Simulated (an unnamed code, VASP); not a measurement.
# AlCo: VASP beside the unnamed code, part 2 of 2

Aim: how closely do two programs agree when they are given the same cell, functional and k mesh? The cell is taken from a series of runs on this material, whose earlier steps may have relaxed, scaled, displaced or heated it; both programs get it as it stands.

VASP 6.6.1 and the unnamed code.

So far: The structure; VASP: elastic constants, PBEsol.

### 3. The unnamed code: elastic constants, PBEsol

Level of this step: the unnamed code beside VASP: Kohn-Sham DFT, plane waves, PBEsol (unnamed code).

The unnamed code runs on its default PAW (the set named soft_2) files.

The same cell, functional, mesh and smearing now go to the unnamed code, which takes its cutoff from its data sets.

Contents of input.yaml:

```yaml
crystal:
  lattice:
    - [2.868, 0.0, 0.0]
    - [0.0, 2.868, 0.0]
    - [0.0, 0.0, 2.868]
  atoms:
    - { symbol: Al, position: [0.0, 0.0, 0.0] }
    - { symbol: Co, position: [0.5, 0.5, 0.5] }
kpoints:
  mp_grid: { grid: [26, 26, 26] }
hamiltonian:
  xc: pbesol
scf:
  occupations: { method: methfessel_paxton, width: 0.25 }
output:
  forces: true
  stress: true
  eigenvalues: true
elastic:
  mode: relaxed_ion
  stencil: two_point
  amplitude: 0.01
```

Run with:

```console
$ dft run input.yaml --threads 4 --pin off --max-ram 16384MiB --backend cpu --events-out ev --progress --plain --runs-dir out
```

Numbers of over 12 decimals in the logs are rounded to 6 here.

The log of the run:

```text
Engine: dft, aarch64-unknown-linux-gnu
Pseudopotentials: kind: paw
Pseudopotential: Al, paw, valence charge 3, recommended cutoff 420 eV (normal), Al.paw
Pseudopotential: Co, paw, valence charge 17, recommended cutoff 420 eV (normal), Co.paw
Functional definition: PBEsol
  exchange = pbesol_x
  correlation = pbesol_c
Crystal: 2 atoms, lattice volume = 23.591 Å³
Basis set: ecut = 420 eV, 461 PW (Γ), exchange–correlation on 40×40×40 points (8 copies of the dense FFT grid, shifted against one another)
Bands: 14, of which v1, the nominal top of the filled ones, is band 10 counted from 1 (9 counted from 0)
Symmetry: 48 space group operations
Space group: Pm-3m (ITA 221), of the structure as read, at distance tolerance 2.9e-5 Å
k-points: 560 of 17576
Non-local potential: Al, projectors of the file, l = 0: 2, l = 1: 2, l = 2: 1
Non-local potential: Co, projectors of the file, l = 0: 3, l = 1: 2, l = 2: 3, l = 3: 1
PAW form: soft (Blöchl's): semilocal exchange-correlation on the pseudo side does not see the compensation charge
PAW frozen core: Al, regenerated for the run's functional, and the local potential with it (the file was generated under x = pbe(κ = 0.804, μ = 0.219515), c = pbe(β = 0.066725))
PAW frozen core: Co, regenerated for the run's functional, and the local potential with it (the file was generated under x = pbe(κ = 0.804, μ = 0.219515), c = pbe(β = 0.066725))
PAW one-centre angular grid: Al, 110 points (default); XC on 64 Gauss nodes
PAW one-centre angular grid: Co, 590 points (default); XC on 64 Gauss nodes
Initial density: superposition of atomic densities (neutral atoms: chi_scale 0, normalization atom), corrected by the library's trained network
Initial wavefunctions: pseudopotential atomic-orbital guess
Functional: x = pbesol(κ = 0.804, μ = 0.123457), c = pbesol(β = 0.046)
SCF iter   1: F=—  HF=-5618.752134 eV  |F-HF|=—  |Δ(HF+E_count)|=         —  Δρ=2.51e-2  dr2=9.06e-2  ethr=1.77e-3  ⟨swp⟩=4.1  Hψ=35663  notcnv=0
preconditioner: auto → none  [metal: Δε(μ)=0.025 eV  Ē_g=8.084 eV  σ=0.250 eV  W_gap=0.09  n_scr=6 (ndim 8)  ℏωp=26.5 eV  f_vac=0.000  D(μ)=0.97/eV (n_scr^D=6)  sad-step TF]
SCF iter   2: F=—  HF=-5618.743773 eV  |F-HF|=—  |Δ(HF+E_count)|=   8.36e-3  S|Δr|=    0.00e0  Δρ=1.08e-2  dr2=1.89e-2  ethr=4.53e-4  ⟨swp⟩=1.0  Hψ=12320  notcnv=0
SCF iter   3: F=—  HF=-5618.741842 eV  |F-HF|=—  |Δ(HF+E_count)|=   1.93e-3  S|Δr|=    0.00e0  Δρ=1.37e-3  dr2=3.18e-4  ethr=9.46e-5  ⟨swp⟩=1.0  Hψ=7858  notcnv=0
SCF iter   4: F=—  HF=-5618.741829 eV  |F-HF|=—  |Δ(HF+E_count)|=   1.29e-5  S|Δr|=    0.00e0  Δρ=2.30e-4  dr2=4.12e-6  ethr=1.59e-6  ⟨swp⟩=2.1  Hψ=9173  notcnv=0
SCF iter   5: F=—  HF=-5618.741792 eV  |F-HF|=—  |Δ(HF+E_count)|=   3.63e-5  S|Δr|=    0.00e0  Δρ=1.75e-5  dr2=2.77e-8  ethr=2.06e-8  ⟨swp⟩=2.5  Hψ=11260  notcnv=0
SCF iter   6: F=—  HF=-5618.741793 eV  |F-HF|=—  |Δ(HF+E_count)|=   4.17e-7  S|Δr|=    0.00e0  Δρ=5.22e-6  dr2=3.23e-9  ethr=1.38e-10  ⟨swp⟩=2.4  Hψ=12298  notcnv=0
SCF iter   7: F=—  HF=-5618.741793 eV  |F-HF|=—  |Δ(HF+E_count)|=  3.35e-10  S|Δr|=    0.00e0  Δρ=2.28e-7  dr2=5.57e-12  ethr=1.61e-11  ⟨swp⟩=1.9  Hψ=10079  notcnv=0
SCF iter   8: F=—  HF=-5618.741793 eV  |F-HF|=—  |Δ(HF+E_count)|=  1.82e-12  S|Δr|=    0.00e0  Δρ=8.17e-8  dr2=5.77e-13  ethr=2.78e-14 (applied; sched 1.00e-12)  ⟨swp⟩=2.1  Hψ=13547  notcnv=0  defer=7
SCF iter   9: F=-5618.741793 eV  HF=-5618.741793 eV  |F-HF|=9.09e-13  |Δ(HF+E_count)|=  3.64e-12  S|Δr|=    0.00e0  Δρ=2.91e-8  dr2=7.37e-14  ethr=1.00e-12  ⟨swp⟩=4.0  Hψ=24774  notcnv=0
SCF 1 converged in 9 iterations: F = -5618.741793 eV  dr2 = 7.37e-14
  greatest PAW one-centre occupation: 1.001 electrons in one spin orbital (limit 2), on the Co atom at site 1 (counted from 0), in its partial waves of l = 1
Crystal: 2 atoms, lattice volume = 23.355 Å³
Symmetry: 16 space group operations
k-points: 1470 of 17576
Initial density: handed on by an earlier stage of this run
Initial wavefunctions: those handed on with the density
iter 1 solved again at ethr=4.44e-6 eV; its pass at ethr=3.10e-3 eV (dr2=8.88e-4 eV) is discarded
[...]
preconditioner: auto → none  [metal: Δε(μ)=0.005 eV  Ē_g=8.193 eV  σ=0.250 eV  W_gap=0.02  n_scr=6 (ndim 8)  ℏωp=26.6 eV  f_vac=0.000  D(μ)=0.97/eV (n_scr^D=6)]
[...]
SCF 2 converged in 8 iterations: F = -5618.752271 eV  dr2 = 2.42e-14
Crystal: 2 atoms, lattice volume = 23.826 Å³
[...]
preconditioner: auto → none  [metal: Δε(μ)=0.002 eV  Ē_g=8.049 eV  σ=0.250 eV  W_gap=0.01  n_scr=6 (ndim 8)  ℏωp=26.4 eV  f_vac=0.000  D(μ)=1.01/eV (n_scr^D=6)]
[...]
SCF 3 converged in 7 iterations: F = -5618.727723 eV  dr2 = 5.29e-15
Crystal: 2 atoms, lattice volume = 23.590 Å³
Symmetry: 8 space group operations
k-points: 2562 of 17576
[...]
preconditioner: auto → none  [metal: Δε(μ)=0.000 eV  Ē_g=8.121 eV  σ=0.250 eV  W_gap=0.00  n_scr=6 (ndim 8)  ℏωp=26.5 eV  f_vac=0.000  D(μ)=0.99/eV (n_scr^D=6)]
[...]
SCF iter   6: F=—  HF=-5618.740855 eV  |F-HF|=—  |Δ(HF+E_count)|=  2.27e-11  S|Δr|=    0.00e0  Δρ=2.34e-7  dr2=5.09e-12  ethr=4.16e-13 (applied; sched 1.00e-12)  ⟨swp⟩=2.7  Hψ=59793  notcnv=0
SCF iter   7: F=-5618.740855 eV  HF=-5618.740855 eV  |F-HF|=3.64e-12  |Δ(HF+E_count)|=  1.82e-12  S|Δr|=    0.00e0  Δρ=1.96e-8  dr2=2.92e-14  ethr=1.00e-12  ⟨swp⟩=3.1  Hψ=146789  notcnv=0
SCF 4 converged in 7 iterations: F = -5618.740855 eV  dr2 = 2.92e-14
iter 1 solved again at ethr=4.35e-10 eV; its pass at ethr=3.10e-3 eV (dr2=8.71e-8 eV) is discarded
SCF iter   1: F=—  HF=-5618.740894 eV  |F-HF|=—  |Δ(HF+E_count)|=         —  Δρ=3.13e-5  dr2=7.72e-8  ethr=4.35e-10  ⟨swp⟩=2.3  Hψ=206944  notcnv=0
SCF iter   2: F=—  HF=-5618.740855 eV  |F-HF|=—  |Δ(HF+E_count)|=   3.86e-5  S|Δr|=    0.00e0  Δρ=1.63e-5  dr2=2.70e-8  ethr=3.86e-10  ⟨swp⟩=2.0  Hψ=47445  notcnv=0
SCF iter   3: F=—  HF=-5618.740855 eV  |F-HF|=—  |Δ(HF+E_count)|=   1.56e-9  S|Δr|=    0.00e0  Δρ=2.36e-6  dr2=1.11e-9  ethr=1.35e-10  ⟨swp⟩=2.0  Hψ=49379  notcnv=0
SCF iter   4: F=—  HF=-5618.740855 eV  |F-HF|=—  |Δ(HF+E_count)|=  1.06e-10  S|Δr|=    0.00e0  Δρ=6.44e-7  dr2=1.04e-10  ethr=5.54e-12  ⟨swp⟩=1.1  Hψ=36158  notcnv=0
SCF iter   5: F=—  HF=-5618.740855 eV  |F-HF|=—  |Δ(HF+E_count)|=  9.09e-12  S|Δr|=    0.00e0  Δρ=1.23e-7  dr2=1.13e-12  ethr=5.20e-13 (applied; sched 1.00e-12)  ⟨swp⟩=1.8  Hψ=45887  notcnv=0
SCF iter   6: F=—  HF=-5618.740855 eV  |F-HF|=—  |Δ(HF+E_count)|=    0.00e0  S|Δr|=    0.00e0  Δρ=4.15e-8  dr2=2.41e-13  ethr=1.00e-12  ⟨swp⟩=4.3  Hψ=126562  notcnv=0
SCF iter   7: F=-5618.740855 eV  HF=-5618.740855 eV  |F-HF|=9.09e-13  |Δ(HF+E_count)|=  9.09e-13  S|Δr|=    0.00e0  Δρ=5.20e-9  dr2=2.20e-15  ethr=1.00e-12  ⟨swp⟩=4.0  Hψ=110377  notcnv=0
SCF 5 converged in 7 iterations: F = -5618.740855 eV  dr2 = 2.20e-15
SCF converged after 9 iterations
Stability not checked: this state was not tested for a lower state beside it, because cold or Methfessel-Paxton smearing, or corrected tetrahedra, fill the levels in a way that the test cannot read (fill_not_monotonic; see scf.lower_state_search)
Free energy (F): -5618.741793 eV
Harris-Foulkes:  -5618.741793 eV  (|F-HF|=9.09e-13)
Internal energy: -5618.743675 eV  (E = F + TS)
E sigma→0 (E₀):  -5618.742263 eV
Entropy (-TS):   0.001882 eV (0.941 meV/atom)
Fermi energy:    14.021706 eV
--- Per-component energies (eV) ---
  E_band       = -290.598428
  E_kinetic    = 482.549076
  E_local      = -3696.234561  (includes V_loc(G=0)·N_el)
  E_nonlocal   = 468.357556
  E_hartree    = 1593.050695
  E_xc         = -198.752813
  E_vxc        = -235.760445  (∫ρ·V_xc dr)
  E_paw        = -1939.998334  (= ΣΔE_a)
  E_vpaw       = -495.611511  (= ΣTr[D̂ρ^β])
  E_aug_tail   = 0.000045  (compensation charges beyond the density's cutoff)
  E_ewald      = -2327.922898
  E_core_change = 0.207558  (= ΣΔE_core)
  E_smearing   = 0.001882  (= −TS)
  E_closure    = 0.000000  (closes the sum)
  Σ components = -5618.741793   (vs F -5618.741793, Δ=0.00e0)
--- Forces (eV/Å), atoms counted from 1 ---
  atom   1  Al    -0.00000000    -0.00000000    -0.00000000
  atom   2  Co     0.00000000    -0.00000000     0.00000000
  max |Σ_I F_I| component: 1.55e-28 eV/Å
--- Stress (GPa, compression-positive) ---
       -8.393493       0.000000       0.000000
        0.000000      -8.393493       0.000000
        0.000000       0.000000      -8.393493
  P = ⅓ Tr σ = -8.3935 GPa (-83.935 kbar)
--- Band table (eV; the first three rows and the last of 560) ---
  k-point 0: bands = [... 6 lower, 11.1172, 13.2383, 13.2383, 13.2383, 19.8648, 19.8648, 19.8648, 22.6760]
  k-point 1: bands = [... 6 lower, 11.1249, 13.2229, 13.2229, 13.2399, 19.5520, 19.9039, 19.9039, 22.6727]
  k-point 2: bands = [... 6 lower, 11.1476, 13.1784, 13.1784, 13.2445, 18.8551, 20.0195, 20.0195, 22.6628]
  k-point 559: bands = [... 6 lower, 10.1777, 13.8224, 13.8224, 16.3553, 16.3553, 16.3553, 17.9797, 19.3033]
--- Elastic constants: 2 strain directions × 2 members + reference (group order 48) ---
  dense FFT box of the reference and of every strained cell: 20×20×20
  strains applied: 11, 23; error gains: componentwise 1.00 (the most a stress slope's error grows in a printed constant), spectral 1.73 (1 for all six strains in a standard setting)
  C = ∂σ_k/∂η_j (tension-positive GPa; Voigt order 11 22 33 23 13 12):
       244.418    113.277    113.277     -0.000     -0.000     -0.000
       113.277    244.418    113.277     -0.000     -0.000     -0.000
       113.277    113.277    244.418     -0.000     -0.000     -0.000
         0.000      0.000     -0.000    131.310      0.000      0.000
         0.000      0.000     -0.000      0.000    131.310      0.000
         0.000     -0.000      0.000      0.000     -0.000    131.310
  reference stress σ⁰ (GPa):      8.393      8.393      8.393     -0.000     -0.000     -0.000
  C* (energy form; C + prestress term) asymmetry max|C*_kj − C*_jk| = 2.842e-14 GPa — a small one proves nothing (zero by symmetry where the batch's group is 432, −43m or m−3m); a large one is finite-difference/SCF noise where every solve meets its electron count
  moduli (Voigt/Reuss/Hill, GPa): K = 156.99/156.99/156.99   G = 105.01/93.72/99.37   E = 246.17   ν = 0.239
  mechanically stable: yes (min eigenvalue of sym C = 131.14 GPa)
  strain η (Voigt 11):  stress-route row diagonal C_11 = 244.42 GPa, energy-path curvature d²(F+E_count+ΔE)/dδ²/Ω₀ = 243.72 GPa
         δ    σ_11 (GPa)             F (eV)   n_scf  n_hpsi   n_pw
    -1.000e-2       5.7760       -5618.7522713       8  388775    472   relax 0 steps, max|allowed force component| 6.36e-30 eV/Å
     1.000e-2      10.6643       -5618.7277233       7  340179    480   relax 0 steps, max|allowed force component| 4.61e-28 eV/Å
  strain η (Voigt 23):  stress-route row diagonal C_44 = 131.31 GPa, energy-path curvature d²(F+E_count+ΔE)/dδ²/Ω₀ = 127.13 GPa
         δ    σ_23 (GPa)             F (eV)   n_scf  n_hpsi   n_pw
    -1.000e-2      -1.3131       -5618.7408551       7  652659    480   relax 0 steps, max|allowed force component| 9.86e-32 eV/Å
     1.000e-2       1.3131       -5618.7408551       7  660294    480   relax 0 steps, max|allowed force component| 1.26e-29 eV/Å
```

Wall time 44 s (4 threads of Arm Neoverse V1, shared host); peak memory 1.1 GiB.

Reading the cycles: dr2 is the Hartree energy of the density residual (eV), the measure of convergence; HF is the Harris–Foulkes estimate of the energy, which meets the free energy F at convergence.

### 4. Differences

Known differences besides the potentials themselves: the data sets hold 20 valence electrons in the unnamed code (on its default PAW (the set named soft_2) files) and 12 in VASP; the cutoff is 420 eV in the unnamed code and 600 eV in VASP; the unnamed code makes its cores anew for this functional, VASP keeps those of its PBE data sets; VASP takes each elastic constant from one size of strain, the unnamed code from those that its log lists. Total energies have different zeros and are not compared.

Compared:

| quantity | unnamed code | VASP | difference |
| --- | --- | --- | --- |
| C11 (GPa) | 244.4 | 253.9 | -3.75 % |
| C22 (GPa) | 244.4 | 253.9 | -3.75 % |
| C33 (GPa) | 244.4 | 253.9 | -3.75 % |
| C12 (GPa) | 113.3 | 121.0 | -6.34 % |
| C13 (GPa) | 113.3 | 121.0 | -6.34 % |
| C23 (GPa) | 113.3 | 121.0 | -6.34 % |
| C44 (GPa) | 131.3 | 130.9 | +0.33 % |
| C55 (GPa) | 131.3 | 130.9 | +0.33 % |
| C66 (GPa) | 131.3 | 130.9 | +0.33 % |

### 5. Summary of results

```yaml
difference_in_c12_elastic_constants_pbesol: -6.3 %
```

In words: The difference in C12 is -6.3 % (elastic constants, PBEsol), beyond the 5 % picked in this series as the mark of a large difference. The data sets hold unlike numbers of valence electrons (20 in the unnamed code and 12 in VASP), so part of the differences may come from the potentials. How closely two codes agree says nothing of how well the functional describes the real material.

### Going back: elastic constants of a cell under stress

This part doesn't show the input or log of the run discussed here.

The cell of VASP's elastic run of AlCo at PBEsol isn't at equilibrium: it stands at a pressure of -8.4 GPa. IBRION = 6 differentiates the stress times the volume, which gives the slope of stress against strain only at zero stress. Otherwise the constants that change the volume, C11 to C33, come out too low in a compressed cell and too high in a stretched one, each by about the size of the stress along its axis, and VASP doesn't warn of it.

The slopes can be measured directly. The cell is stretched and compressed by 1 % along x, y and z, the atoms are relaxed in each of the six cells, and the stresses are differenced. Six more cells at 0.5 % test the step. Changes to INCAR:

```diff
-ISIF = 3
+ISIF = 2
-IBRION = 6
+IBRION = 2
-NFREE = 2
-POTIM = 0.015
-NSW = 1
+NSW = 40
-KPAR = 2
+KPAR = 8
+EDIFFG = -0.002
```

KPAR shares the k points among the ranks. The first run was on 2 MPI ranks of AMD EPYC 9R45 (Zen 5), shared host. The new runs used another build of VASP 6.6.1, on 8 MPI ranks of AMD EPYC (Zen 4) in a virtual machine, shared host. In GPa, with Cij and Cji averaged:

| constant | first run | from ±1 % | from ±0.5 % | unnamed code |
| --- | --- | --- | --- | --- |
| C11 | 253.9 | 244.3 | 243.3 | 244.4 |
| C12 | 121.0 | 113.1 | 113.4 | 113.3 |
| mean of the nine (Voigt bulk modulus) | 165.3 | 156.8 | 156.7 | 157.0 |

Halving the strain moves no constant by more than 1.1 GPa. On average the direct constants lie 8.5 GPa below the first ones, close to the 8.4 GPa expected from the pressure. The unnamed code's mean less VASP's goes from -8.3 to +0.2 GPa. The shear constants weren't repeated. Relaxing the cell to zero stress before an elastic run avoids the question.

[Lines on the potential files, build, host, timing and source positions are cut from VASP's logs without a mark.]

[Logs are printed without paths, hosts, clocks, repeated set-up lines and the standing remarks that a program may print on its own settings, such as how far it seeks lower states.]

[Hosts, paths, dates, database ids (printed as entryN), source tags and the programs' standing remarks are cut or masked in the printed files.]

[VASP runs that did not converge can be left out without a line of their own.]
